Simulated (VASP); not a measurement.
**PbSe: band edges, masses and strain**

Aim: the gap of PbSe, the masses at its band edges and their response to strain. The start is a cell from a database of measured crystal structures.

Method: PBE; plane waves and PAW (Pb_d, Se), in the first sound run; inputs show where later runs differ, in VASP 6.6.1.

The experiments to compare with:

“Multiple valence bands convergence and strong phonon scattering lead to high thermoelectric performance in p-type PbSe” (2022, pmc:9296461) reports for PbSe, cubic rock salt, by infrared diffuse reflectance (undoped, melt-grown polycrystalline PbSe, 300 K): band gap (optical gap from Kubelka-Munk analysis) about 0.24 eV [optical gap from Kubelka-Munk diffuse reflectance of a polycrystalline sample …].

Most raw output is cut from this account.

## (1) Set-up

Symmetry: Fm-3m, No. 225, cubic system. Conventional cell: a = 6.121 Å, b = 6.121 Å, c = 6.121 Å, α = 90.00°, β = 90.00°, γ = 90.00°. Pb has 6 Se at 3.06 Å nearest. Nearest to Se lie 6 Pb at 3.06 Å. Farther neighbours and most contacts between anions are not listed.

As a file:

```cif
data_structure
_symmetry_space_group_name_H-M 'Fm-3m'
_symmetry_Int_Tables_number 225
_cell_length_a 6.1213
_cell_length_b 6.1213
_cell_length_c 6.1213
_cell_angle_alpha 90.000
_cell_angle_beta 90.000
_cell_angle_gamma 90.000
_cell_volume 229.37
loop_
_atom_site_label
_atom_site_type_symbol
_atom_site_symmetry_multiplicity
_atom_site_Wyckoff_symbol
_atom_site_fract_x
_atom_site_fract_y
_atom_site_fract_z
_atom_site_occupancy
Pb1 Pb 4 a 0.00000 0.00000 0.00000 1
Se1 Se 4 b 0.50000 0.00000 0.00000 1
```

## (2) Relaxation of the atoms

The cell is kept as given; the atoms are relaxed first, so that no residual force shifts the band edges.

Contents of INCAR:

```
SYSTEM = PbSe
PREC = Accurate
ENCUT = 400
EDIFF = 1E-06
NELM = 100
ISMEAR = 0
SIGMA = 0.02
LREAL = .FALSE.
ALGO = Normal
GGA = PE
NBANDS = 16
LORBIT = 11
LWAVE = .FALSE.
LCHARG = .FALSE.
KPAR = 4
IBRION = 2
NSW = 40
ISIF = 2
EDIFFG = -0.005
```

Contents of POSCAR:

```
PbSe
1.0
    0.0000000000      3.0606500000      3.0606500000
    3.0606500000      0.0000000000      3.0606500000
    3.0606500000      3.0606500000      0.0000000000
Pb Se
1 1
Direct
    0.0000000000      0.0000000000      0.0000000000
    0.5000000000      0.5000000000      0.5000000000
```

Contents of KPOINTS:

```
Automatic mesh
0
Gamma
8 8 8
0 0 0
```

The projector-augmented-wave data sets are Pb_d and Se (PBE family, release 64).

Command:

```bash
mpirun -np 4 vasp_std
```

The job ended after 9.4 s (4 MPI ranks of AMD EPYC 7R43, shared host; peak memory 0.52 GiB; 34 s of CPU time).

The gap is read at the computed k points alone, so it is an upper bound if they miss the band edges. The run keeps the 48 symmetry operations of its start, so it cannot find a distortion of lower symmetry.

The forces vanish from the start, and no atom moves.

This step gave:

| Item | Value |
| --- | --- |
| SCF cycles | 12 |
| electrons | 20 |
| bands | 16 |
| irreducible k-points | 29 |
| symmetry operations | 48 |
| free energy (TOTEN) | -8.178 eV |
| Fermi energy | 5.151 eV |
| pressure | 2.383 GPa |
| metallic | no |
| valence top at k | 0.5, 0, 0 |
| conduction bottom at k | 0.5, 0, 0 |
| least direct gap at k | 0.5, 0, 0 |
| gap on the k-mesh | 0.2913 eV |
| least direct gap on the k-mesh | 0.2913 eV |

## (3) Bands on a dense mesh

A dense even mesh and a path are solved together, since either alone can miss a band edge.

Edit INCAR of step 2 so:

```diff
@@ -10,3 +10,3 @@
 GGA = PE
-NBANDS = 16
+NBANDS = 22
 LORBIT = 11
@@ -15,5 +15,2 @@
 KPAR = 4
-IBRION = 2
-NSW = 40
 ISIF = 2
-EDIFFG = -0.005
```

POSCAR is that of step 2.

Contents of KPOINTS:

```
Automatic mesh
0
Gamma
12 12 12
0 0 0
```

Contents of KPOINTS_OPT:

```
Line mode
24
Line-mode
Reciprocal
  0.00000000   0.00000000   0.00000000 GAMMA
  0.50000000   0.00000000   0.50000000 X

  0.50000000   0.00000000   0.50000000 X
  0.50000000   0.25000000   0.75000000 W

  0.50000000   0.25000000   0.75000000 W
  0.37500000   0.37500000   0.75000000 K

  0.37500000   0.37500000   0.75000000 K
  0.00000000   0.00000000   0.00000000 GAMMA

  0.00000000   0.00000000   0.00000000 GAMMA
  0.50000000   0.50000000   0.50000000 L

  0.50000000   0.50000000   0.50000000 L
  0.62500000   0.25000000   0.62500000 U

  0.62500000   0.25000000   0.62500000 U
  0.50000000   0.25000000   0.75000000 W

  0.50000000   0.25000000   0.75000000 W
  0.50000000   0.50000000   0.50000000 L

  0.50000000   0.50000000   0.50000000 L
  0.37500000   0.37500000   0.75000000 K

  0.62500000   0.25000000   0.62500000 U
  0.50000000   0.00000000   0.50000000 X
```

Command:

```bash
mpirun -np 4 vasp_std
```

The job ended after 73 s (4 MPI ranks; peak memory 0.75 GiB; 4.8 min of CPU time).

This step gave:

```yaml
bands: 22
irreducible_k_points: 72
free_energy_toten: -8.177 eV
fermi_energy: 5.266 eV
pressure: 2.393 GPa
least_gap_on_mesh_and_path: 0.2910 eV
least_direct_gap_on_mesh_and_path: 0.2910 eV
```

Electronic bands along the path, in eV, zero at the valence-band top; v1 is the highest filled band, c1 the lowest empty one:

```tsv
point	v4	v3	v2	v1	c1	c2	c3	c4
Γ	-6.31	-1.88	-1.88	-1.88	4.71	4.71	4.71	6.51
0.52 of the way	-7.41	-2.65	-2.65	-1.83	2.57	4.47	4.80	4.80
X	-7.39	-4.99	-3.24	-3.24	3.69	5.61	5.61	6.05
0.52 of the way	-7.76	-4.76	-3.59	-2.16	3.71	4.15	5.69	6.18
W	-8.02	-4.23	-4.23	-0.79	1.89	4.95	4.95	7.73
0.48 of the way	-8.03	-4.48	-3.65	-1.36	2.47	4.48	5.29	6.62
K	-8.04	-4.58	-2.73	-2.40	3.39	4.01	5.44	5.82
0.48 of the way	-7.87	-2.97	-1.38	-0.40	1.18	2.12	4.22	7.25
Γ	-6.31	-1.88	-1.88	-1.88	4.71	4.71	4.71	6.51
0.48 of the way	-7.49	-1.73	-1.73	-1.10	2.28	3.00	3.00	6.48
L	-8.81	-1.47	-1.47	0.00	0.29	1.70	1.70	8.55
0.48 of the way	-8.57	-3.09	-2.00	-1.30	1.73	2.54	3.79	7.53
U	-8.04	-4.58	-2.73	-2.40	3.39	4.01	5.44	5.82
0.48 of the way	-8.03	-4.50	-3.58	-1.45	2.57	4.43	5.32	6.52
W	-8.02	-4.23	-4.23	-0.79	1.89	4.95	4.95	7.73
0.48 of the way	-8.45	-3.33	-2.97	-0.83	1.43	3.55	4.20	7.60
L	-8.81	-1.47	-1.47	0.00	0.29	1.70	1.70	8.55
0.52 of the way	-8.53	-3.27	-2.07	-1.42	1.90	2.67	4.01	7.38
K	-8.04	-4.58	-2.73	-2.40	3.39	4.01	5.44	5.82
jump to U	-8.04	-4.58	-2.73	-2.40	3.39	4.01	5.44	5.82
0.52 of the way	-7.59	-4.89	-3.12	-3.01	3.84	5.13	5.34	5.89
X	-7.39	-4.99	-3.24	-3.24	3.69	5.61	5.61	6.05
```

Of the projections kept (Pb, Se), the largest for each band there; the rest of the weight can lie on other orbitals:

```tsv
point	v4	v3	v2	v1	c1	c2	c3	c4
Γ	Pb 0.68	Se 0.86	Se 0.86	Se 0.86	Pb 0.84	Pb 0.84	Pb 0.84	Se 0.52
X	Pb 0.93	Se 0.65	Se 0.74	Se 0.74	Pb 0.56	Pb 0.60	Pb 0.60	Se 0.66
W	Pb 0.95	Se 0.68	Se 0.68	Se 0.82	Pb 0.86	Se 0.70	Se 0.70	Pb 0.74
K	Pb 0.93	Se 0.67	Se 0.77	Se 0.61	Se 0.55	Pb 0.64	Se 0.67	Pb 0.75
Γ	Pb 0.68	Se 0.86	Se 0.86	Se 0.86	Pb 0.84	Pb 0.84	Pb 0.84	Se 0.52
L	Pb 0.89	Se 0.95	Se 0.95	Se 0.61	Pb 0.70	Pb 0.91	Pb 0.91	Se 0.73
```

At 2.4 GPa the cell is away from the equilibrium volume of this level: left free, it would expand.

## (4) Effective masses

Masses follow from the curvature at each edge; two step lengths test the parabola and the numerical noise.

Contents of INCAR:

```
SYSTEM = PbSe
PREC = Accurate
ENCUT = 400
EDIFF = 1E-08
NELM = 100
ISMEAR = 0
SIGMA = 0.02
LREAL = .FALSE.
ALGO = Normal
GGA = PE
NBANDS = 16
LORBIT = 11
LWAVE = .FALSE.
LCHARG = .FALSE.
KPAR = 4
```

POSCAR is that of step 3.

Contents of KPOINTS:

```
Automatic mesh
0
Gamma
8 8 8
0 0 0
```

Contents of KPOINTS_OPT:

```
points round the band edges
26
Reciprocal
  0.5000000000   0.0000000000   0.0000000000 1
  0.5000000000   0.0000000000   0.0000000000 1
  0.5000000000  -0.0038969406  -0.0038969406 1
  0.5000000000   0.0038969406   0.0038969406 1
  0.4961030594   0.0000000000  -0.0038969406 1
  0.5038969406   0.0000000000   0.0038969406 1
  0.4961030594  -0.0038969406   0.0000000000 1
  0.5038969406   0.0038969406   0.0000000000 1
  0.5000000000  -0.0146135273  -0.0146135273 1
  0.5000000000   0.0146135273   0.0146135273 1
  0.4853864727   0.0000000000  -0.0146135273 1
  0.5146135273   0.0000000000   0.0146135273 1
  0.4853864727  -0.0146135273   0.0000000000 1
  0.5146135273   0.0146135273   0.0000000000 1
  0.5000000000  -0.0038969406  -0.0038969406 1
  0.5000000000   0.0038969406   0.0038969406 1
  0.4961030594   0.0000000000  -0.0038969406 1
  0.5038969406   0.0000000000   0.0038969406 1
  0.4961030594  -0.0038969406   0.0000000000 1
  0.5038969406   0.0038969406   0.0000000000 1
  0.5000000000  -0.0146135273  -0.0146135273 1
  0.5000000000   0.0146135273   0.0146135273 1
  0.4853864727   0.0000000000  -0.0146135273 1
  0.5146135273   0.0000000000   0.0146135273 1
  0.4853864727  -0.0146135273   0.0000000000 1
  0.5146135273   0.0146135273   0.0000000000 1
```

Command:

```bash
mpirun -np 4 vasp_std
```

It took 17 s on 4 MPI ranks; peak memory 0.56 GiB; 63 s of CPU time.

This step gave:

* SCF cycles: 15
* bands: 16
* irreducible k-points: 29
* free energy (TOTEN): -8.178 eV
* Fermi energy: 5.151 eV
* pressure: 2.391 GPa

Central differences; holes have negative curvature. Effective masses along the Cartesian axes:

```tsv
edge	band from the gap	direction	step (Å⁻¹)	mass (electron masses)
VBM	-1	x	0.008	-0.105
VBM	-1	y	0.008	-0.105
VBM	-1	z	0.008	-0.105
VBM	-1	x	0.03	-0.1149
VBM	-1	y	0.03	-0.1149
VBM	-1	z	0.03	-0.1149
CBM	1	x	0.008	0.1152
CBM	1	y	0.008	0.1152
CBM	1	z	0.008	0.1152
CBM	1	x	0.03	0.1264
CBM	1	y	0.03	0.1264
CBM	1	z	0.03	0.1264
```

The run ends at a pressure of 2.39 GPa.

## (5) Bands with spin-orbit coupling

This step: PBE, spin-orbit coupling; plane waves and PAW (Pb_d, Se) (VASP 6.6.1).

Spin-orbit coupling can split and shift the band edges, more so for heavy elements, so the bands are solved again with spinors.

Contents of INCAR:

```
SYSTEM = PbSe
PREC = Accurate
ENCUT = 400
EDIFF = 1E-06
NELM = 100
ISMEAR = 0
SIGMA = 0.02
LREAL = .FALSE.
ALGO = Normal
GGA = PE
LNONCOLLINEAR = .TRUE.
MAGMOM = 0 0 0 0 0 0
NBANDS = 32
GGA_COMPAT = .FALSE.
LASPH = .TRUE.
LSORBIT = .TRUE.
LORBIT = 11
LWAVE = .FALSE.
LCHARG = .FALSE.
KPAR = 4
ISIF = 2
```

POSCAR is that of step 4.

KPOINTS is that of step 4.

Contents of KPOINTS_OPT:

```
Line mode
16
Line-mode
Reciprocal
  0.00000000   0.00000000   0.00000000 GAMMA
  0.50000000   0.00000000   0.50000000 X

  0.50000000   0.00000000   0.50000000 X
  0.50000000   0.25000000   0.75000000 W

  0.50000000   0.25000000   0.75000000 W
  0.37500000   0.37500000   0.75000000 K

  0.37500000   0.37500000   0.75000000 K
  0.00000000   0.00000000   0.00000000 GAMMA

  0.00000000   0.00000000   0.00000000 GAMMA
  0.50000000   0.50000000   0.50000000 L

  0.50000000   0.50000000   0.50000000 L
  0.62500000   0.25000000   0.62500000 U

  0.62500000   0.25000000   0.62500000 U
  0.50000000   0.25000000   0.75000000 W

  0.50000000   0.25000000   0.75000000 W
  0.50000000   0.50000000   0.50000000 L

  0.50000000   0.50000000   0.50000000 L
  0.37500000   0.37500000   0.75000000 K

  0.62500000   0.25000000   0.62500000 U
  0.50000000   0.00000000   0.50000000 X
```

Command:

```bash
mpirun -np 4 vasp_ncl
```

Wall time 2.3 min (4 MPI ranks); peak memory 1.1 GiB; 9.2 min of CPU time.

LASPH is switched on together with spin-orbit coupling, so the change from the scalar run holds both. VASP adds spin-orbit coupling inside the spheres on scalar-relativistic partial waves, which describe the 6p1/2 states imperfectly, so such gaps can be off by a tenth of an eV or more.

Numbers from this step:

| Property | Result |
| --- | --- |
| SCF cycles | 13 |
| bands | 32 |
| free energy (TOTEN) | -8.602 eV |
| Fermi energy | 5.010 eV |
| pressure | 2.046 GPa |
| least gap on mesh and path | 0.09580 eV |
| least direct gap on mesh and path | 0.09590 eV |
| valence top at k | 0.5, 0.5, 0.5 |

The spin moment in the PAW sphere vanishes on all atoms.

On-site spin-orbit energy by atom:

```tsv
atom	on-site spin-orbit energy (eV)
Pb1	-0.848
Se2	-0.049
```

The electronic bands at the labelled points (eV, zero at the valence-band top; v1 is the highest filled band, c1 the lowest empty one):

```tsv
point	v4	v3	v2	v1	c1	c2	c3	c4
Γ	-1.63	-1.63	-1.63	-1.63	3.32	3.32	5.50	5.50
0.53 of the way	-2.41	-2.41	-1.88	-1.88	2.55	2.55	4.45	4.45
X	-3.42	-3.42	-2.96	-2.96	3.81	3.81	4.78	4.78
0.53 of the way	-3.58	-3.58	-2.04	-2.04	3.45	3.45	4.32	4.32
W	-4.09	-4.09	-0.73	-0.73	1.82	1.82	4.96	4.96
0.47 of the way	-3.63	-3.63	-1.27	-1.27	2.36	2.36	4.58	4.58
K	-2.78	-2.78	-2.25	-2.25	3.15	3.15	4.21	4.21
0.47 of the way	-1.34	-1.34	-0.32	-0.32	0.89	0.89	2.34	2.34
Γ	-1.63	-1.63	-1.63	-1.63	3.32	3.32	5.50	5.50
0.47 of the way	-1.52	-1.52	-1.00	-1.00	1.80	1.80	3.12	3.12
L	-1.31	-1.31	0.00	0.00	0.10	0.10	1.50	1.50
0.47 of the way	-1.97	-1.97	-1.18	-1.18	1.52	1.52	2.65	2.65
U	-2.78	-2.78	-2.25	-2.25	3.15	3.15	4.21	4.21
0.47 of the way	-3.52	-3.52	-1.40	-1.40	2.49	2.49	4.52	4.52
W	-4.09	-4.09	-0.73	-0.73	1.82	1.82	4.96	4.96
0.47 of the way	-2.96	-2.96	-0.76	-0.76	1.37	1.37	3.63	3.63
L	-1.31	-1.31	0.00	0.00	0.10	0.10	1.50	1.50
0.53 of the way	-2.09	-2.09	-1.36	-1.36	1.76	1.76	2.87	2.87
K	-2.78	-2.78	-2.25	-2.25	3.15	3.15	4.21	4.21
jump to U	-2.78	-2.78	-2.25	-2.25	3.15	3.15	4.21	4.21
0.53 of the way	-3.25	-3.25	-2.79	-2.79	3.88	3.88	4.59	4.59
X	-3.42	-3.42	-2.96	-2.96	3.81	3.81	4.78	4.78
```

Of the projections kept (Pb, Se), the largest for each band there; the rest of the weight can lie on other orbitals:

```tsv
point	v4	v3	v2	v1	c1	c2	c3	c4
Γ	Se 0.88	Se 0.88	Se 0.88	Se 0.88	Pb 0.78	Pb 0.78	Pb 0.86	Pb 0.86
X	Se 0.73	Se 0.73	Se 0.77	Se 0.77	Pb 0.55	Pb 0.55	Pb 0.55	Pb 0.55
W	Se 0.72	Se 0.72	Se 0.81	Se 0.81	Pb 0.83	Pb 0.83	Se 0.67	Se 0.67
K	Se 0.73	Se 0.73	Se 0.65	Se 0.65	Pb 0.51	Pb 0.51	Pb 0.58	Pb 0.58
Γ	Se 0.88	Se 0.88	Se 0.88	Se 0.88	Pb 0.78	Pb 0.78	Pb 0.86	Pb 0.86
L	Se 0.94	Se 0.94	Pb 0.78	Pb 0.78	Se 0.61	Se 0.61	Pb 0.87	Pb 0.87
```

## (6) Effective masses with spin-orbit coupling

The masses are taken again with the coupling, at the edges of the step before.

Edit INCAR of step 5 so:

```diff
@@ -3,3 +3,3 @@
 ENCUT = 400
-EDIFF = 1E-06
+EDIFF = 1E-08
 NELM = 100
@@ -20,2 +20 @@
 KPAR = 4
-ISIF = 2
```

POSCAR is that of step 5.

KPOINTS is that of step 5.

Contents of KPOINTS_OPT:

```
points round the band edges
26
Reciprocal
  0.5000000000   0.5000000000   0.5000000000 1
  0.5000000000   0.0000000000   0.0000000000 1
  0.5000000000   0.4961030594   0.4961030594 1
  0.5000000000   0.5038969406   0.5038969406 1
  0.4961030594   0.5000000000   0.4961030594 1
  0.5038969406   0.5000000000   0.5038969406 1
  0.4961030594   0.4961030594   0.5000000000 1
  0.5038969406   0.5038969406   0.5000000000 1
  0.5000000000   0.4853864727   0.4853864727 1
  0.5000000000   0.5146135273   0.5146135273 1
  0.4853864727   0.5000000000   0.4853864727 1
  0.5146135273   0.5000000000   0.5146135273 1
  0.4853864727   0.4853864727   0.5000000000 1
  0.5146135273   0.5146135273   0.5000000000 1
  0.5000000000  -0.0038969406  -0.0038969406 1
  0.5000000000   0.0038969406   0.0038969406 1
  0.4961030594   0.0000000000  -0.0038969406 1
  0.5038969406   0.0000000000   0.0038969406 1
  0.4961030594  -0.0038969406   0.0000000000 1
  0.5038969406   0.0038969406   0.0000000000 1
  0.5000000000  -0.0146135273  -0.0146135273 1
  0.5000000000   0.0146135273   0.0146135273 1
  0.4853864727   0.0000000000  -0.0146135273 1
  0.5146135273   0.0000000000   0.0146135273 1
  0.4853864727  -0.0146135273   0.0000000000 1
  0.5146135273   0.0146135273   0.0000000000 1
```

Command:

```bash
mpirun -np 4 vasp_ncl
```

Elapsed: 61 s, on 4 MPI ranks; peak memory 1.1 GiB; 4 min of CPU time.

This step gave:

| Item | Value |
| --- | --- |
| SCF cycles | 17 |
| Fermi energy | 5.011 eV |
| pressure | 2.052 GPa |

The spin moment in the PAW sphere vanishes on all atoms.

On-site spin-orbit energy by atom:

```tsv
atom	on-site spin-orbit energy (eV)
Pb1	-0.848
Se2	-0.049
```

Central differences; holes have negative curvature. Effective masses along the Cartesian axes:

```tsv
edge	band from the gap	direction	step (Å⁻¹)	mass (electron masses)
VBM	-1	x	0.008	-0.06726
VBM	-2	x	0.008	-0.06726
VBM	-1	y	0.008	-0.06726
VBM	-2	y	0.008	-0.06726
VBM	-1	z	0.008	-0.06726
VBM	-2	z	0.008	-0.06726
VBM	-1	x	0.03	-0.09103
VBM	-2	x	0.03	-0.09103
VBM	-1	y	0.03	-0.09103
VBM	-2	y	0.03	-0.09103
VBM	-1	z	0.03	-0.09103
VBM	-2	z	0.03	-0.09103
CBM	1	x	0.008	0.06436
CBM	2	x	0.008	0.06436
CBM	1	y	0.008	0.06436
CBM	2	y	0.008	0.06436
CBM	1	z	0.008	0.06436
CBM	2	z	0.008	0.06436
CBM	1	x	0.03	0.08577
CBM	2	x	0.03	0.08577
CBM	1	y	0.03	0.08577
CBM	2	y	0.03	0.08577
CBM	1	z	0.03	0.08577
CBM	2	z	0.03	0.08577
```

## (7) Dielectric tensor, Born charges and zone-centre modes

This step: PBE; plane waves and PAW (Pb_d, Se) (VASP 6.6.1).

Perturbation theory gives the screening, the Born charges and the zone-centre modes; it wants a tight threshold.

Contents of INCAR:

```
SYSTEM = PbSe
PREC = Accurate
ENCUT = 400
EDIFF = 1E-08
NELM = 100
ISMEAR = 0
SIGMA = 0.02
LREAL = .FALSE.
ALGO = Normal
GGA = PE
NBANDS = 16
LORBIT = 11
LWAVE = .FALSE.
LCHARG = .FALSE.
KPAR = 4
IBRION = 8
LEPSILON = .TRUE.
```

POSCAR is that of step 6.

Contents of KPOINTS:

```
Automatic mesh
0
Gamma
12 12 12
0 0 0
```

Command:

```bash
mpirun -np 4 vasp_std
```

It took 7.4 min on 4 MPI ranks; peak memory 1.5 GiB.

Energies printed during the response cycles are not total energies of the cell. With a direct gap this small, the dielectric response converges slowly with the mesh, so tensor and charges are uncertain; a mesh that holds the point of the least gap tends to give too large a tensor.

This step gave:

```
bands                          : 16
irreducible k-points           : 72
pressure of the cell           : 2.405 GPa
largest force of the cell      : 0 eV/Å
Fermi energy                   : 5.232 eV
valence top at k               : 0.5, 0, 0
gap on the k-mesh              : 0.2910 eV
least direct gap on the k-mesh : 0.2910 eV
```

Electronic dielectric tensor with local fields:

```
24.48  0.00  0.00
 0.00 24.48  0.00
 0.00  0.00 24.48
```

Ionic part of the static dielectric tensor:

```
98.40  0.00  0.00
 0.00 98.40  0.00
 0.00  0.00 98.40
```

Born effective charge (e), principal values of the symmetric part by kind of site:

```tsv
atom	atoms with these values	low	middle	high	mean
Pb1	1	4.64	4.64	4.64	4.64
Se2	1	-4.64	-4.64	-4.64	-4.64
```

In full for Se2:

```
-4.64  0.00  0.00
 0.00 -4.64  0.00
 0.00  0.00 -4.64
```

Infrared lines, with heights relative to the strongest:

```tsv
position (cm⁻¹)	lines merged	squared mode dipole, relative
57	3	100
```

Transverse limit, no LO-TO splitting. Modes at Γ, with each element's share of the kinetic energy:

```tsv
mode	frequency (cm⁻¹)	symmetry	IR	Pb %	Se %
1	-0.6	acoustic	4.4e-5	71	29
2	-0.6	acoustic	4.4e-5	71	29
3	-0.6	acoustic	4.4e-5	71	29
4	57.0	T1u	0.38	29	71
5	57.0	T1u	0.38	29	71
6	57.0	T1u	0.38	29	71
```

Displacements in mode 4 (57.0 cm⁻¹), the largest set to 1:
```
Pb1  0.00  0.00 -0.39
Se2  0.00  0.00  1.00
```

## A fault in the set-up: too coarse a k mesh for the dielectric tensor

The dielectric tensor of the phonon run in step 7 comes from a 12×12×12 mesh. It converges far more slowly with the k mesh than the energy does, because the transitions with the least energy weigh most and often lie in a small part of the zone. VASP doesn't warn of that, so only denser meshes can show it.

The rerun has a denser mesh (without the modes, to save time). Changes to INCAR:

```diff
-IBRION = 8
```

KPOINTS:

```
Automatic mesh
0
Gamma
36 36 36
0 0 0
```

Before and after:

| run | k mesh | ε∞ xx | Born charge xx of the first Pb (e) | Born charge xx of the first Se (e) | wall time |
| --- | --- | --- | --- | --- | --- |
| first run | 12×12×12 | 24.480 | 4.641 | -4.641 | 7.4 min |
| the same again | 12×12×12 | 24.480 | 4.641 | -4.641 | 58 s |
| test | 18×18×18 | 22.609 | 4.798 | -4.798 | 86 s |
| test | 24×24×24 | 22.255 | 4.822 | -4.822 | 2.9 min |
| rerun | 36×36×36 | 22.135 | 4.828 | -4.828 | 9.6 min |

The last step of the series changes these results by at most 0.120 in ε∞ and 0.006 e, which is about how well the rerun is converged in this setting. The first run was on 4 MPI ranks of AMD EPYC 7R43 (Zen 3), shared host. The new runs used another build of VASP 6.6.1, on 32 MPI ranks of AMD EPYC (Zen 4) in a virtual machine, shared host.

ε∞ xx goes from 24.480 to 22.135 (-9.6 %), the Born charge xx of the first Pb goes from 4.641 to 4.828 e (+4.0 %) and the Born charge xx of the first Se goes from -4.641 to -4.828 e (+4.0 %). The new values replace the first ones. The other numbers above are still those of the first settings.

(Part 1 of 3 ends here.)

[Lines on the potential files, build, host, timing and source positions are cut from VASP's logs without a mark.]

[Logs are printed without paths, hosts, clocks, repeated set-up lines and the standing remarks that a program may print on its own settings, such as how far it seeks lower states.]

[Hosts, paths, dates, database ids (printed as entryN), source tags and the programs' standing remarks are cut or masked in the printed files.]

[In band tables of VASP the shares of atoms and orbitals are scaled to a sum of 1 inside the atoms' spheres.]
